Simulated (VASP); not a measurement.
A run of VASP 6.6.1 is set up as follows.

POSCAR

```
CdS
1.0
    0.0000000000      2.7267765504      2.7267765504
    2.7267765504      0.0000000000      2.7267765504
    2.7267765504      2.7267765504      0.0000000000
Cd S
1 1
Direct
    0.0000000000      0.0000000000      0.0000000000
    0.5000000000      0.5000000000      0.5000000000
```

The input INCAR.step1:

```
SYSTEM = CdS
PREC     = Accurate       ! precision mode
ENCUT    = 500            ! plane-wave cutoff, eV
EDIFF    = 1E-8           ! SCF threshold, eV
ISMEAR   = 0              ! smearing method
SIGMA    = 0.01           ! smearing width, eV
LREAL    = .False.        ! projectors in reciprocal space
LASPH    = .True.         ! aspherical terms in the spheres
NELM     = 80             ! most SCF steps
ALGO     = Normal         ! electronic algorithm
LWAVE    = .True.         ! write WAVECAR
LCHARG   = .False.        ! write CHGCAR
GGA      = PE             ! functional
```

INCAR.step2

```
SYSTEM = CdS
PREC     = Accurate       ! precision mode
ENCUT    = 500            ! plane-wave cutoff, eV
EDIFF    = 1E-8           ! SCF threshold, eV
ISMEAR   = 0              ! smearing method
SIGMA    = 0.01           ! smearing width, eV
LREAL    = .False.        ! projectors in reciprocal space
LASPH    = .True.         ! aspherical terms in the spheres
NELM     = 1              ! most SCF steps
ALGO     = Exact          ! electronic algorithm
LWAVE    = .True.         ! write WAVECAR
LCHARG   = .False.        ! write CHGCAR
GGA      = PE             ! functional
NBANDS   = 74             ! bands
LOPTICS  = .True.         ! frequency-dependent dielectric function
ISTART   = 1
```

Contents of INCAR.step3:

```
SYSTEM = CdS
PREC     = Accurate       ! precision mode
ENCUT    = 500            ! plane-wave cutoff, eV
EDIFF    = 1E-8           ! SCF threshold, eV
ISMEAR   = 0              ! smearing method
SIGMA    = 0.01           ! smearing width, eV
LREAL    = .False.        ! projectors in reciprocal space
LASPH    = .True.         ! aspherical terms in the spheres
ALGO     = EVGW0          ! electronic algorithm
LWAVE    = .False.        ! write WAVECAR
LCHARG   = .False.        ! write CHGCAR
GGA      = PE             ! functional
NELMGW   = 1            
NBANDS   = 74             ! bands
ENCUTGW  = 80.0           ! cutoff of the response function
NOMEGA   = 48             ! frequency points
PRECFOCK = Fast         
ISTART   = 1            
NBANDSGW = 17
```

File KPOINTS:

```
regular mesh
0
Gamma
  4 4 4
  0 0 0
```

Potentials or basis: VASP PAW PBE potentials, release 64 (Cd_GW, S_GW).

The run is started by

```console
$ cat potpaw_PBE.64/Cd_GW/POTCAR potpaw_PBE.64/S_GW/POTCAR > POTCAR
$ cp INCAR.step1 INCAR
$ mpirun -np 1 vasp_std > vasp.out
$ cp INCAR.step2 INCAR
$ mpirun -np 1 vasp_std > vasp.out
$ cp INCAR.step3 INCAR
$ mpirun -np 1 vasp_std > vasp.out
```

(1) Estimate the quasiparticle gap.

(2) Estimate the least direct quasiparticle gap.

(3) Predict the band gap on the k mesh, mean-field level.

## Answers

(1) 0.76 eV.

(2) 2.33 eV.

(3) 0.21 eV, indirect (least direct gap 1.72 eV).

Caveat: the k points lie up to 0.50 Å⁻¹ apart; screening cutoff and mesh are small and nothing is extrapolated, so the quasiparticle values aren't converged.

Time and hardware: the VASP run behind this (2 atoms in its input) took 87 s (wall time) on one MPI rank of Intel Xeon Platinum 8488C (Sapphire Rapids). The host was shared with other jobs, which can slow a run.

Checking the settings:

The output of the VASP run above holds a warning:

```
Automatic setting of frequency mesh for GW failed. Frequency mesh
properly not suitable for determining QP energies. Consider
increasing number of kpoints.
```

The frequency grid, with NOMEGA = 48 and OMEGAMAX left to VASP, is too coarse for a Kohn–Sham gap of 0.21 eV. The warning speaks of k-points, but it appears when OMEGAMAX/NOMEGA is more than about half the Kohn–Sham gap, and a denser frequency grid ends it on the same k mesh.

So the calculation was run again with these lines in the INCAR, all else as before:

```
NOMEGA = 320
OMEGAMAX = 30
```

The warning no longer appears. A third run, with NOMEGA = 480, tests whether that is enough.

|  | first run | second run | third run |
| --- | --- | --- | --- |
| quasiparticle gap (eV) | 0.76 | 0.81 | 0.80 |
| least direct quasiparticle gap (eV) | 2.33 | 2.34 | 2.33 |

Here the coarse grid did little harm: the three values of the gap lie within 0.05 eV, and those of the direct gap within 0.01 eV. That could only be known by checking. The k mesh, the bands and the response cutoff are unchanged, so this says nothing about their convergence.

All runs used VASP 6.6.1, the later ones in a build with local bug fixes that don't change this comparison. The second took 79 s on one core of an Intel Xeon 6975P-C, on a shared host.
